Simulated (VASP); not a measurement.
# Converging a slab model of Os(0001)

Wanted: the error that each setting leaves in the work function or ionisation potential of Os(0001).

Program: VASP 6.6.1. Level of theory: PBEsol; plane waves and PAW (Os), in the first sound run; inputs show where later runs differ. Results are calculated unless marked as measured.

## (1) Set-up

The cell holds 7 atoms: 7 Os. Its edges and angles: a = 2.740 Å, b = 2.740 Å, c = 30.979 Å, α = 90.0°, β = 90.0°, γ = 60.0°. Vacuum lies along c.

Coordinates:

```xyz
7
Lattice="2.7400 0.0000 0.0000 1.3700 2.3729 0.0000 0.0000 0.0000 30.9794" Properties=species:S:1:pos:R:3
Os    0.0000    0.0000    9.0000
Os    2.7400    1.5819   11.1632
Os    0.0000    0.0000   13.3265
Os    2.7400    1.5819   15.4897
Os    0.0000    0.0000   17.6529
Os    2.7400    1.5819   19.8162
Os    0.0000    0.0000   21.9794
```

## (2) The base run

The base run sets the number that all others are held against.

Input file INCAR:

```
SYSTEM = Os
PREC = Normal
ENCUT = 350
EDIFF = 1E-06
NELM = 120
ISMEAR = 1
SIGMA = 0.1
LREAL = .FALSE.
ALGO = Normal
GGA = PS
NBANDS = 35
LORBIT = 11
LWAVE = .FALSE.
LCHARG = .FALSE.
KPAR = 4
IDIPOL = 3
LDIPOL = .TRUE.
DIPOL = 0.5 0.5 0.5
LVHAR = .TRUE.
LVACPOTAV = .TRUE.
NEDOS = 1500
```

Input file POSCAR:

```
Os
1.0
    2.7400000000      0.0000000000      0.0000000000
    1.3700000000      2.3729096064      0.0000000000
    0.0000000000      0.0000000000     30.9793800000
Os
7
Direct
    0.0000000000      0.0000000000      0.2905158205
    0.6666666667      0.6666666667      0.3603438803
    0.0000000000      0.0000000000      0.4301719402
    0.6666666667      0.6666666667      0.5000000000
    0.0000000000      0.0000000000      0.5698280598
    0.6666666667      0.6666666667      0.6396561197
    0.0000000000      0.0000000000      0.7094841795
```

Input file KPOINTS:

```
Automatic mesh
0
Gamma
12 12 1
0 0 0
```

Potentials, in the order of the species: Os (PBE family, release 64).

On the command line:

```console
$ mpirun -np 4 vasp_std
```

The program printed:

```text
[banner, memory and clock lines left out]
running    4 mpi-ranks, on    1 nodes
 distrk:  each k-point on    1 cores,    4 groups
 distr:  one band on    1 cores,    1 groups

 POSCAR found type information on POSCAR Os
 POSCAR found :  1 types and       7 ions
|                                                                             |
|               ----> ADVICE to this user running VASP <----                  |
|                                                                             |
|     You enforced a specific xc type in the INCAR file but a different       |
|     [... a line on the potential file left out ...]
|     I HOPE YOU KNOW WHAT YOU ARE DOING!                                     |
|                                                                             |

 LDA part: xc-table for (Slater+PW92), standard interpolation
 POSCAR, INCAR and KPOINTS ok, starting setup
 FFT: planning ... GRIDC
 FFT: planning ... GRID_SOFT
 FFT: planning ... GRID
 WAVECAR not read
 entering main loop
       N       E                     dE             d eps       ncg     rms          rms(c)
DAV:   1     0.325801987022E+03    0.32580E+03   -0.20137E+04  1338   0.102E+03
DAV:   2    -0.486604493268E+02   -0.37446E+03   -0.35622E+03  1555   0.394E+02
DAV:   3    -0.854331054845E+02   -0.36773E+02   -0.34168E+02  1785   0.956E+01
DAV:   4    -0.882107153998E+02   -0.27776E+01   -0.25380E+01  1896   0.234E+01
DAV:   5    -0.884073787339E+02   -0.19666E+00   -0.18982E+00  1977   0.431E+00    0.428E+01
DAV:   6    -0.841757113261E+02    0.42317E+01   -0.78295E+00  1918   0.149E+01    0.191E+01
DAV:   7    -0.108055354566E+03   -0.23880E+02   -0.11656E+02  2422   0.671E+01    0.487E+01
DAV:   8    -0.832717011315E+02    0.24784E+02   -0.77473E+01  2438   0.414E+01    0.633E+00
DAV:   9    -0.826754775532E+02    0.59622E+00   -0.15396E+01  2169   0.170E+01    0.159E+00
DAV:  10    -0.828115537427E+02   -0.13608E+00   -0.22943E+00  1945   0.849E+00    0.132E+00
DAV:  11    -0.828223900275E+02   -0.10836E-01   -0.19129E-01  2113   0.184E+00    0.106E+00
DAV:  12    -0.828212797372E+02    0.11103E-02   -0.23817E-02  2078   0.679E-01    0.940E-01
DAV:  13    -0.828169101917E+02    0.43695E-02   -0.25777E-02  2388   0.966E-01    0.753E-01
DAV:  14    -0.828170323910E+02   -0.12220E-03   -0.11352E-02  2276   0.660E-01    0.645E-01
DAV:  15    -0.828167677621E+02    0.26463E-03   -0.10226E-02  2276   0.680E-01    0.578E-01
DAV:  16    -0.828163879484E+02    0.37981E-03   -0.18261E-03  2137   0.315E-01    0.403E-01
DAV:  17    -0.828163349378E+02    0.53011E-04   -0.19010E-04  2116   0.734E-02    0.347E-01
DAV:  18    -0.828163035235E+02    0.31414E-04   -0.14083E-04  2225   0.670E-02    0.279E-01
DAV:  19    -0.828162951056E+02    0.84179E-05   -0.35474E-05  1563   0.391E-02    0.195E-01
DAV:  20    -0.828162988378E+02   -0.37322E-05   -0.12520E-05  1734   0.196E-02    0.134E-01
DAV:  21    -0.828163116639E+02   -0.12826E-04   -0.42094E-05  1988   0.352E-02    0.673E-02
DAV:  22    -0.828163177887E+02   -0.61248E-05   -0.50325E-06  1563   0.175E-02    0.520E-02
DAV:  23    -0.828163282724E+02   -0.10484E-04   -0.59611E-06  1326   0.155E-02    0.201E-02
DAV:  24    -0.828163335572E+02   -0.52848E-05   -0.19825E-06   929   0.770E-03    0.574E-03
DAV:  25    -0.828163341280E+02   -0.57078E-06   -0.33921E-07   746   0.475E-03
|                                                                             |
|           W    W    AA    RRRRR   N    N  II  N    N   GGGG   !!!           |
|           W    W   A  A   R    R  NN   N  II  NN   N  G    G  !!!           |
|           W    W  A    A  R    R  N N  N  II  N N  N  G       !!!           |
|           W WW W  AAAAAA  RRRRR   N  N N  II  N  N N  G  GGG   !            |
|           WW  WW  A    A  R   R   N   NN  II  N   NN  G    G                |
|           W    W  A    A  R    R  N    N  II  N    N   GGGG   !!!           |
|                                                                             |
|     Did not find any points to average over, which means that no vacuum     |
|     field-free region was found. Please increase the size of  your cell     |
|     in the dimension of the dipole correction to obtain accurate            |
|     workfunction values.                                                    |
|                                                                             |

   1 F= -.82816334E+02 E0= -.82816434E+02  d E =0.300288E-03
```

Run time: 29 s. Hardware: 4 MPI ranks of Intel Xeon Platinum 8488C (Sapphire Rapids), shared host; peak memory 0.79 GiB; 1.9 min of CPU time.

The logs omit lines about the potential files and the build; timing stands in the text.

From OUTCAR (step 2):

```text
ion  position               nearest neighbor table
   1  0.000  0.000  0.291-   2 2.68   2 2.68   2 2.68
   2  0.667  0.667  0.360-   1 2.68   1 2.68   1 2.68   3 2.68   3 2.68   3 2.68
   3  0.000  0.000  0.430-   4 2.68   4 2.68   4 2.68   2 2.68   2 2.68   2 2.68
   4  0.667  0.667  0.500-   3 2.68   5 2.68   3 2.68   5 2.68   3 2.68   5 2.68
   5  0.000  0.000  0.570-   4 2.68   4 2.68   4 2.68   6 2.68   6 2.68   6 2.68
   6  0.667  0.667  0.640-   7 2.68   7 2.68   7 2.68   5 2.68   5 2.68   5 2.68
   7  0.000  0.000  0.709-   6 2.68   6 2.68   6 2.68

  LATTYP: Found a hexagonal cell.
 ALAT       =     2.7400000000
 C/A-ratio  =    11.3063430656

 Subroutine GETGRP returns: Found 12 space group operations
 (whereof 12 operations were pure point group operations)

The static configuration has the point symmetry D_3h.

 Found     19 irreducible k-points:

   k-points           NKPTS =     19   k-points in BZ     NKDIM =     19   number of bands    NBANDS=     35

   dimension x,y,z NGX =    14 NGY =   14 NGZ =  144
   dimension x,y,z NGXF=    28 NGYF=   28 NGZF=  288

   ENCUT  =  350.0 eV  25.72 Ry    5.07 a.u.   4.18  4.18 47.26*2*pi/ulx,y,z

   NELECT =      56.0000    total number of electrons

 k-points in reciprocal lattice and weights: Automatic mesh
   0.00000000  0.00000000  0.00000000       0.007
   0.08333333 -0.00000000  0.00000000       0.042
   0.16666667 -0.00000000  0.00000000       0.042
   0.25000000  0.00000000  0.00000000       0.042
   0.33333333 -0.00000000  0.00000000       0.042
   0.41666667 -0.00000000  0.00000000       0.042
   0.50000000  0.00000000  0.00000000       0.021
   0.16666667  0.08333333  0.00000000       0.042
   0.25000000  0.08333333  0.00000000       0.083
[...]
-0.41666667  0.25000000  0.00000000       0.083
  -0.33333333  0.33333333  0.00000000       0.014

 dipolmoment           0.000000      0.000000      0.000000 electrons x Angstroem

 average (electrostatic) potential at core
       1 -50.4074       2 -50.8632       3 -50.7342       4 -50.7658       5 -50.7342
       6 -50.8632       7 -50.4074

 E-fermi :   1.7288

 k-point     1 :       0.0000    0.0000    0.0000
  band No.  band energies     occupation
    ...
     28       0.4561      2.00000
     29       0.4561      2.00000
     30       1.1437      2.00000
     31       1.1437      2.00000
     32       1.6175      2.06647
     33       1.9288     -0.01600
     34       1.9288     -0.01600
     35       1.9807     -0.00213

 k-point     2 :       0.0833   -0.0000    0.0000
  band No.  band energies     occupation
    ...
     29       0.3595      2.00000
     30       0.8459      2.00000
     31       1.0589      2.00000
     32       1.1763      2.00000
     33       1.3477      2.00000
     34       1.8526     -0.07086
     35       2.0262     -0.00022

 k-point     3 :       0.1667   -0.0000    0.0000
  band No.  band energies     occupation
    ...
     30       0.5898      2.00000
     31       0.8463      2.00000
     32       1.0639      2.00000
     33       1.4449      2.00045
     34       1.7476      0.68841
     35       2.2791     -0.00000

  Total       -9.5914063     -9.5914063     -7.2859934     -0.0000000      0.0000000      0.0000000
  in kB      -76.2936498    -76.2936498    -57.9555290     -0.0000000      0.0000000      0.0000000
  external PRESSURE =     -70.1809429 kB  Pullay stress =       0.0000000 kB

  energy-cutoff  :      350.00
  volume of cell :      201.42
      direct lattice vectors                 reciprocal lattice vectors
     2.740000000  0.000000000  0.000000000     0.364963504 -0.210711777  0.000000000
     1.370000000  2.372909606  0.000000000     0.000000000  0.421423554  0.000000000
     0.000000000  0.000000000 30.979380000     0.000000000  0.000000000  0.032279536

 POSITION                                       TOTAL-FORCE (eV/Angst)
 -----------------------------------------------------------------------------------
      0.00000      0.00000      9.00000         0.000000     -0.000000      1.166630
      2.74000      1.58194     11.16323        -0.000000     -0.000000     -0.756544
      0.00000      0.00000     13.32646        -0.000000      0.000000     -0.423620
      2.74000      1.58194     15.48969        -0.000000     -0.000000     -0.000000
      0.00000      0.00000     17.65292        -0.000000      0.000000      0.423620
      2.74000      1.58194     19.81615         0.000000     -0.000000      0.756544
      0.00000      0.00000     21.97938         0.000000      0.000000     -1.166630
 -----------------------------------------------------------------------------------
    total drift:                               -0.000000     -0.000000      0.000000

  FREE ENERGIE OF THE ION-ELECTRON SYSTEM (eV)
  ---------------------------------------------------
  free  energy   TOTEN  =       -82.8163341280 eV

  energy  without entropy=      -82.8166344164  energy(sigma->0) =      -82.81643422

 vacuum level on the upper side and lower side of the slab         7.243         7.243

 total charge
# of ion       s       p       d       tot
------------------------------------------
    1        0.642   0.590   5.917   7.149
    2        0.653   0.772   6.016   7.441
    3        0.658   0.780   6.042   7.480
    4        0.658   0.779   6.039   7.476
    5        0.658   0.780   6.042   7.480
    6        0.653   0.772   6.016   7.441
    7        0.642   0.590   5.917   7.149
--------------------------------------------------
tot          4.564   5.064  41.988  51.616

[... 3 further parts left out ...]
```

The PAW data sets were made with PBE, which is usual practice but a small mismatch for other functionals.

This step gave:

```
electronic cycles                               : 25
electrons                                       : 56
free energy (TOTEN)                             : -82.8163 eV
energy at zero smearing                         : -82.8164 eV
Fermi energy                                    : 1.729 eV
labelled metallic, from the levels on this mesh : yes
dipole moment                                   : 0, 0, 0 e·Å
vacuum levels                                   : 7.243, 7.243 eV
work functions of the upper and lower face      : 5.514, 5.514 eV
highest filled level below the vacuum           : 5.514 eV
```

The planar average of the electrostatic potential oscillates, so the rows of the table below give means over windows of 2.15 Å about each position, cut where the curve ends. Its maxima inside the range that stand out by 2 % of the span (Å: eV): 10.1: -2.57, 12.3: -2.78, 14.4: -2.79, 16.6: -2.79, 18.7: -2.78, 20.9: -2.57. Its minima: 9.0: -14.7, 11.2: -15.4, 13.3: -15.3, 15.5: -15.4, 17.6: -15.3, 19.8: -15.4, 21.9: -14.7.

Zero at the Fermi level. Planar average of the electrostatic potential against height; means over each step:

| height (Å) | planar average of the electrostatic potential (eV) |
| --- | --- |
| 1.07 | 5.52 |
| 3.22 | 5.52 |
| 5.37 | 5.50 |
| 7.52 | 1.37 |
| 9.67 | -8.92 |
| 11.82 | -9.32 |
| 13.97 | -9.28 |
| 16.12 | -9.30 |
| 18.27 | -9.29 |
| 20.42 | -9.20 |
| 22.57 | -6.15 |
| 24.72 | 5.34 |
| 26.87 | 5.52 |
| 29.02 | 5.52 |

Density of states in the PAW spheres, an atom over height of the layer and energy from the Fermi level.

Values in states/eV, 22 rows by 7 columns, each cell a mean:
```
1.05 0.92 0.67 0.58 0.67 0.92 1.05
1.09 0.58 0.49 0.71 0.49 0.58 1.09
1.03 0.61 0.62 0.62 0.62 0.61 1.03
0.88 0.58 0.65 0.61 0.65 0.58 0.88
1.19 0.64 0.79 0.64 0.79 0.64 1.19
1.12 0.76 0.87 0.81 0.87 0.76 1.12
1.36 1.10 1.05 1.21 1.05 1.10 1.36
2.25 1.42 1.30 1.36 1.30 1.42 2.25
1.54 1.27 1.39 1.32 1.39 1.27 1.54
0.91 0.98 1.16 1.07 1.16 0.98 0.91
1.02 1.32 1.52 1.73 1.52 1.32 1.02
0.45 0.68 0.61 0.57 0.61 0.68 0.45
0.97 1.02 0.95 0.81 0.95 1.02 0.97
1.10 1.17 1.26 1.03 1.26 1.17 1.10
0.70 0.89 0.86 1.11 0.86 0.89 0.70
0.49 0.92 0.67 0.85 0.67 0.92 0.49
0.80 1.12 0.81 0.86 0.81 1.12 0.80
0.66 1.05 0.88 0.89 0.88 1.05 0.66
0.53 1.02 0.96 0.80 0.96 1.02 0.53
0.26 0.90 1.00 0.98 1.00 0.90 0.26
0.23 0.50 0.64 0.67 0.64 0.50 0.23
0.11 0.31 0.37 0.39 0.37 0.31 0.11
```
Columns: height of the layer (Å) from 9 to 22; rows upwards: energy from the Fermi level (eV) from -7.9 to 0.5.

Force by atom:

| atom | x (eV/Å) | y (eV/Å) | z (eV/Å) | size |
| --- | --- | --- | --- | --- |
| Os1 | 0.00 | 0.00 | 1.17 | 1.17 |
| Os2 | 0.00 | 0.00 | -0.76 | 0.76 |
| Os3 | 0.00 | 0.00 | -0.42 | 0.42 |
| Os4 | 0.00 | 0.00 | 0.00 | 0.00 |
| Os5 | 0.00 | 0.00 | 0.42 | 0.42 |
| Os6 | 0.00 | 0.00 | 0.76 | 0.76 |
| Os7 | 0.00 | 0.00 | -1.17 | 1.17 |

The highest filled level lies 5.51 eV below the vacuum at the upper face.

Only the dipole across the slab is computed (IDIPOL = 3); zeros along the plane are no results.

The map of layer states is cut here 0.5 eV above the Fermi level, so it leaves out the states above that.

(Part 1 of 5 ends here.)

[Lines on the potential files, build, host, timing and source positions are cut from VASP's logs without a mark.]

[Logs are printed without paths, hosts, clocks, repeated set-up lines and the standing remarks that a program may print on its own settings, such as how far it seeks lower states.]

[Hosts, paths, dates, database ids (printed as entryN), source tags and the programs' standing remarks are cut or masked in the printed files.]

[Runs that stopped without an error message from VASP are left out.]

[In band tables of VASP the shares of atoms and orbitals are scaled to a sum of 1 inside the atoms' spheres.]
